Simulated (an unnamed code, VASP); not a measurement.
# Ca2Si: VASP beside the unnamed code, part 3 of 3

One calculation is typed for both programs; each brings its own data sets. How far apart do they land? The cell is taken from a series of runs on this material, whose earlier steps may have relaxed, scaled, displaced or heated it; both programs get it as it stands.

VASP 6.6.1 and the unnamed code.

So far: The starting structure; the unnamed code: zone-centre phonons, LDA; VASP: zone-centre phonons, LDA.

## 3. VASP: zone-centre phonons, LDA (continued)

Level of this step: LDA; plane waves and PAW (Ca_sv, Si) (VASP).

OUTCAR, selected parts (step 3):

```text
ion  position               nearest neighbor table
   1  0.250  0.250  0.250-   3 3.03   3 3.03   3 3.03   3 3.03
   2  0.750  0.750  0.750-   3 3.03   3 3.03   3 3.03   3 3.03
   3  0.000  0.000  0.000-   2 3.03   2 3.03   2 3.03   1 3.03   1 3.03   1 3.03   2 3.03   1 3.03

  LATTYP: Found a face centered cubic cell.
 ALAT       =     7.0005739356

 Subroutine GETGRP returns: Found 48 space group operations
 (whereof 48 operations were pure point group operations)

The static configuration has the point symmetry O_h .

 Found     29 irreducible k-points:

   k-points           NKPTS =     29   k-points in BZ     NKDIM =     29   number of bands    NBANDS=     18

   dimension x,y,z NGX =    36 NGY =   36 NGZ =   36
   dimension x,y,z NGXF=    72 NGYF=   72 NGZF=   72

   ENCUT  =  500.0 eV  36.75 Ry    6.06 a.u.   9.03  9.03  9.03*2*pi/ulx,y,z

   NELECT =      24.0000    total number of electrons

 k-points in reciprocal lattice and weights: Automatic mesh
   0.00000000  0.00000000  0.00000000       0.002
   0.12500000  0.00000000  0.00000000       0.016
   0.25000000  0.00000000  0.00000000       0.016
   0.37500000  0.00000000  0.00000000       0.016
   0.50000000  0.00000000  0.00000000       0.008
   0.12500000  0.12500000  0.00000000       0.012
   0.25000000  0.12500000  0.00000000       0.047
   0.37500000  0.12500000  0.00000000       0.047
   0.50000000  0.12500000  0.00000000       0.047
[...]
-0.37500000  0.50000000  0.12500000       0.023
  -0.25000000  0.50000000  0.25000000       0.012

 average (electrostatic) potential at core
       1 -46.4135       2 -46.4135       3 -86.4950

  Total        0.0774308      0.0774308      0.0774308      0.0000000      0.0000000      0.0000000
  in kB        1.4463835      1.4463835      1.4463835      0.0000000      0.0000000      0.0000000
  external PRESSURE =       1.4463835 kB  Pullay stress =       0.0000000 kB

  energy-cutoff  :      500.00
  volume of cell :       85.77
      direct lattice vectors                 reciprocal lattice vectors
    -3.500286968  0.000000000  3.500286968    -0.142845431 -0.142845431  0.142845431
     0.000000000  3.500286968  3.500286968     0.142845431  0.142845431  0.142845431
    -3.500286968  3.500286968  0.000000000    -0.142845431  0.142845431 -0.142845431

 POSITION                                       TOTAL-FORCE (eV/Angst)
 -----------------------------------------------------------------------------------
     -1.75014      1.75014      1.75014        -0.000000      0.000000      0.000000
     -5.25043      5.25043      5.25043        -0.000000     -0.000000     -0.000000
      0.00000      0.00000      0.00000         0.000000     -0.000000     -0.000000
 -----------------------------------------------------------------------------------
    total drift:                               -0.000000      0.000000      0.000000

 MACROSCOPIC STATIC DIELECTRIC TENSOR (including local field effects in DFT)
 ------------------------------------------------------
          15.434534     0.000000     0.000000
          -0.000000    15.434534    -0.000000
          -0.000000     0.000000    15.434534
 ------------------------------------------------------

 PIEZOELECTRIC TENSOR (including local field effects)  for field in x, y, z        (C/m^2)
          XX          YY          ZZ          XY          YZ          ZX
  --------------------------------------------------------------------------------
  x     0.00000     0.00000     0.00000     0.00000     0.00000     0.00000
  y     0.00000     0.00000     0.00000     0.00000     0.00000     0.00000
  z     0.00000     0.00000     0.00000     0.00000     0.00000     0.00000

 BORN EFFECTIVE CHARGES (including local field effects) (in |e|, cummulative output)
 ---------------------------------------------------------------------------------
 ion    1
    1     1.98253     0.00000     0.00000
    2    -0.00000     1.98253    -0.00000
    3    -0.00000     0.00000     1.98253
 ion    2
    1     1.98253     0.00000     0.00000
    2    -0.00000     1.98253    -0.00000
    3    -0.00000     0.00000     1.98253
 ion    3
    1    -3.96507     0.00000    -0.00000
    2     0.00000    -3.96507     0.00000
    3     0.00000    -0.00000    -3.96507

 Eigenvectors and eigenvalues of the dynamical matrix
 ----------------------------------------------------

   1 f  =    6.894669 THz    43.320484 2PiTHz  229.981406 cm-1    28.514047 meV
             X         Y         Z           dx          dy          dz
     -1.750143  1.750143  1.750143    -0.354254    0.064866   -0.000000
     -5.250430  5.250430  5.250430    -0.354254    0.064866    0.000000
      0.000000  0.000000  0.000000     0.846504   -0.155000    0.000000

   2 f  =    6.894669 THz    43.320484 2PiTHz  229.981406 cm-1    28.514047 meV
             X         Y         Z           dx          dy          dz
     -1.750143  1.750143  1.750143     0.000000    0.000000    0.360143
     -5.250430  5.250430  5.250430     0.000000    0.000000    0.360143
      0.000000  0.000000  0.000000     0.000000   -0.000000   -0.860577

   3 f  =    6.894669 THz    43.320484 2PiTHz  229.981406 cm-1    28.514047 meV
             X         Y         Z           dx          dy          dz
     -1.750143  1.750143  1.750143     0.064866    0.354254    0.000000
     -5.250430  5.250430  5.250430     0.064866    0.354254   -0.000000
      0.000000  0.000000  0.000000    -0.155000   -0.846504    0.000000

   4 f  =    5.887897 THz    36.994750 2PiTHz  196.399115 cm-1    24.350376 meV
             X         Y         Z           dx          dy          dz
     -1.750143  1.750143  1.750143    -0.241280    0.565152    0.349840
     -5.250430  5.250430  5.250430     0.241280   -0.565152   -0.349840
      0.000000  0.000000  0.000000     0.000000   -0.000000   -0.000000

   5 f  =    5.887897 THz    36.994750 2PiTHz  196.399115 cm-1    24.350376 meV
             X         Y         Z           dx          dy          dz
     -1.750143  1.750143  1.750143    -0.477442    0.111564   -0.509512
     -5.250430  5.250430  5.250430     0.477442   -0.111564    0.509512
      0.000000  0.000000  0.000000     0.000000    0.000000    0.000000

   6 f  =    5.887897 THz    36.994750 2PiTHz  196.399115 cm-1    24.350376 meV
             X         Y         Z           dx          dy          dz
     -1.750143  1.750143  1.750143     0.462421    0.410070   -0.343525
     -5.250430  5.250430  5.250430    -0.462421   -0.410070    0.343525
      0.000000  0.000000  0.000000     0.000000    0.000000    0.000000

   7 f/i=    0.000478 THz     0.003000 2PiTHz    0.015928 cm-1     0.001975 meV
             X         Y         Z           dx          dy          dz
     -1.750143  1.750143  1.750143    -0.115852   -0.597390   -0.000000
     -5.250430  5.250430  5.250430    -0.115852   -0.597390    0.000000
      0.000000  0.000000  0.000000    -0.096966   -0.500004    0.000000

   8 f/i=    0.000478 THz     0.003000 2PiTHz    0.015928 cm-1     0.001975 meV
             X         Y         Z           dx          dy          dz
     -1.750143  1.750143  1.750143    -0.597390    0.115852   -0.000000
     -5.250430  5.250430  5.250430    -0.597390    0.115852   -0.000000
      0.000000  0.000000  0.000000    -0.500004    0.096966   -0.000000

   9 f/i=    0.000478 THz     0.003000 2PiTHz    0.015928 cm-1     0.001975 meV
             X         Y         Z           dx          dy          dz
     -1.750143  1.750143  1.750143     0.000000    0.000000   -0.608520
     -5.250430  5.250430  5.250430     0.000000    0.000000   -0.608520
      0.000000  0.000000  0.000000     0.000000   -0.000000   -0.509320

 MACROSCOPIC STATIC DIELECTRIC TENSOR IONIC CONTRIBUTION
 ------------------------------------------------------
           8.199600    -0.000000     0.000000
          -0.000000     8.199600    -0.000000
           0.000000    -0.000000     8.199600
 ------------------------------------------------------

 ELASTIC MODULI CONTR FROM IONIC RELAXATION (kBar)
 Direction    XX          YY          ZZ          XY          YZ          ZX
 --------------------------------------------------------------------------------
 XX          -0.0000      0.0000      0.0000      0.0000      0.0000      0.0000
 YY           0.0000     -0.0000     -0.0000      0.0000     -0.0000      0.0000
 ZZ           0.0000     -0.0000     -0.0000      0.0000     -0.0000      0.0000
 XY           0.0000      0.0000      0.0000    -32.3100     -0.0000     -0.0000
 YZ           0.0000     -0.0000     -0.0000     -0.0000    -32.3100      0.0000
 ZX           0.0000      0.0000      0.0000     -0.0000      0.0000    -32.3100
 --------------------------------------------------------------------------------

 PIEZOELECTRIC TENSOR IONIC CONTR  for field in x, y, z        (C/m^2)
          XX          YY          ZZ          XY          YZ          ZX
  --------------------------------------------------------------------------------
  x    -0.00000    -0.00000    -0.00000     0.00000    -0.00000     0.00000
  y     0.00000     0.00000    -0.00000    -0.00000    -0.00000    -0.00000
  z    -0.00000     0.00000    -0.00000     0.00000    -0.00000     0.00000
```

## 4. Comparison

Known differences besides the potentials themselves: the two LDA forms differ slightly; fixed occupations in the unnamed code, narrow Gaussian smearing in VASP; VASP's response is taken on the typed mesh, the unnamed code refines its own for the field response alone; the cutoff is 979.61 eV in the unnamed code and 500 eV in VASP; VASP's log shows a relativistic correction to its local exchange, the unnamed code's none. Total energies have different zeros and are not compared.

Compared:

```
                                     quantity  unnamed  VASP  difference
                                        ε∞ xx   13.71  15.43    -11.18 %
                                        ε∞ yy   13.71  15.43    -11.18 %
                                        ε∞ zz   13.71  15.43    -11.18 %
Born charge of Ca1 (mean of the diagonal) (e)    1.93   1.98       -0.05
Born charge of Si3 (mean of the diagonal) (e)   -3.86  -3.97       +0.11
                   optical mode 1 to 3 (cm⁻¹)   195.3  196.4     -0.57 %
                   optical mode 4 to 6 (cm⁻¹)   228.2  230.0     -0.79 %
```

Modes are paired by rising frequency, not by their patterns, so a pair may set unlike modes beside each other; they are those without the splitting of longitudinal modes.

## 5. What came out

```yaml
difference_in_eps_infinity_xx_zone_centre_phonons_lda: -11 %
```

In words: The difference in ε∞ xx is -11 % (zone-centre phonons, LDA), beyond the 5 % picked in this series as the mark of a large difference. What causes the difference of the zone-centre phonons, LDA pair stays open here. How closely two codes agree says nothing of how well the functional describes the real material.

What the underlying runs cost (LDA, Ca2Si, 3 atoms, k-mesh 8×8×8), on shared hosts:

| program | run | cutoff | hardware | wall time |
| --- | --- | --- | --- | --- |
| VASP | DFPT phonons and dielectric response | 500 eV | 2 MPI ranks of Intel Xeon Platinum 8259CL at 2.50GHz (Skylake/Cascade Lake) | not given |
| unnamed code | DFPT phonons | 979.6 eV | 4 threads of Arm Neoverse V1 | 76 s |

## Going back: too coarse a k mesh for the dielectric tensor

The dielectric tensor of VASP's phonon run of Ca2Si at LDA comes from a 8×8×8 mesh. It converges far more slowly with the k mesh than the energy does, because the transitions with the least energy weigh most and often lie in a small part of the zone. VASP doesn't warn of that, so only denser meshes can show it.

The rerun has a denser mesh (without the modes, to save time). Changes to INCAR:

```diff
-IBRION = 8
```

KPOINTS:

```
Automatic mesh
0
Gamma
24 24 24
0 0 0
```

VASP rounds the bands to 24 for these ranks. The runs side by side:

| run | k mesh | ε∞ xx | Born charge xx of the first Ca (e) | Born charge xx of the first Si (e) |
| --- | --- | --- | --- | --- |
| first run | 8×8×8 | 15.435 | 1.983 | -3.965 |
| the same again | 8×8×8 | 15.434 | 1.983 | -3.965 |
| test | 12×12×12 | 14.173 | 1.941 | -3.882 |
| test | 16×16×16 | 13.887 | 1.934 | -3.869 |
| rerun | 24×24×24 | 13.799 | 1.933 | -3.866 |

The last two rows agree within 0.088 in ε∞ and 0.003 e, so these results are converged in this setting to about that. The first run was on 2 MPI ranks of Intel Xeon Platinum 8259CL at 2.50GHz (Skylake/Cascade Lake), shared host. The new runs used another build of VASP 6.6.1, on 16 MPI ranks of AMD EPYC (Zen 3) in a virtual machine, shared host.

ε∞ xx goes from 15.435 to 13.799 (-10.6 %) and the Born charge xx of the first Si goes from -3.965 to -3.866 e (-2.5 %). These values supersede the first ones. Other numbers and conclusions above still rest on the first settings, and may be off too.

Beside the unnamed code, whose run is unchanged and keeps its own mesh (differences are the unnamed code less VASP):

| quantity | unnamed code | VASP, first | VASP, rerun | difference, first | difference, rerun |
| --- | --- | --- | --- | --- | --- |
| ε∞ xx | 13.708 | 15.435 | 13.799 | -1.726 | -0.091 |
| mean Born charge of the first Ca (e) | 1.929 | 1.983 | 1.933 | -0.053 | -0.004 |
| mean Born charge of the first Si (e) | -3.858 | -3.965 | -3.866 | +0.107 | +0.007 |

The rerun lies closer to the unnamed code in every row, so VASP's set-up was at least part of the first difference there.

[Lines on the potential files, build, host, timing and source positions are cut from VASP's logs without a mark.]

[Logs are printed without paths, hosts, clocks, repeated set-up lines and the standing remarks that a program may print on its own settings, such as how far it seeks lower states.]

[Hosts, paths, dates, database ids (printed as entryN), source tags and the programs' standing remarks are cut or masked in the printed files.]
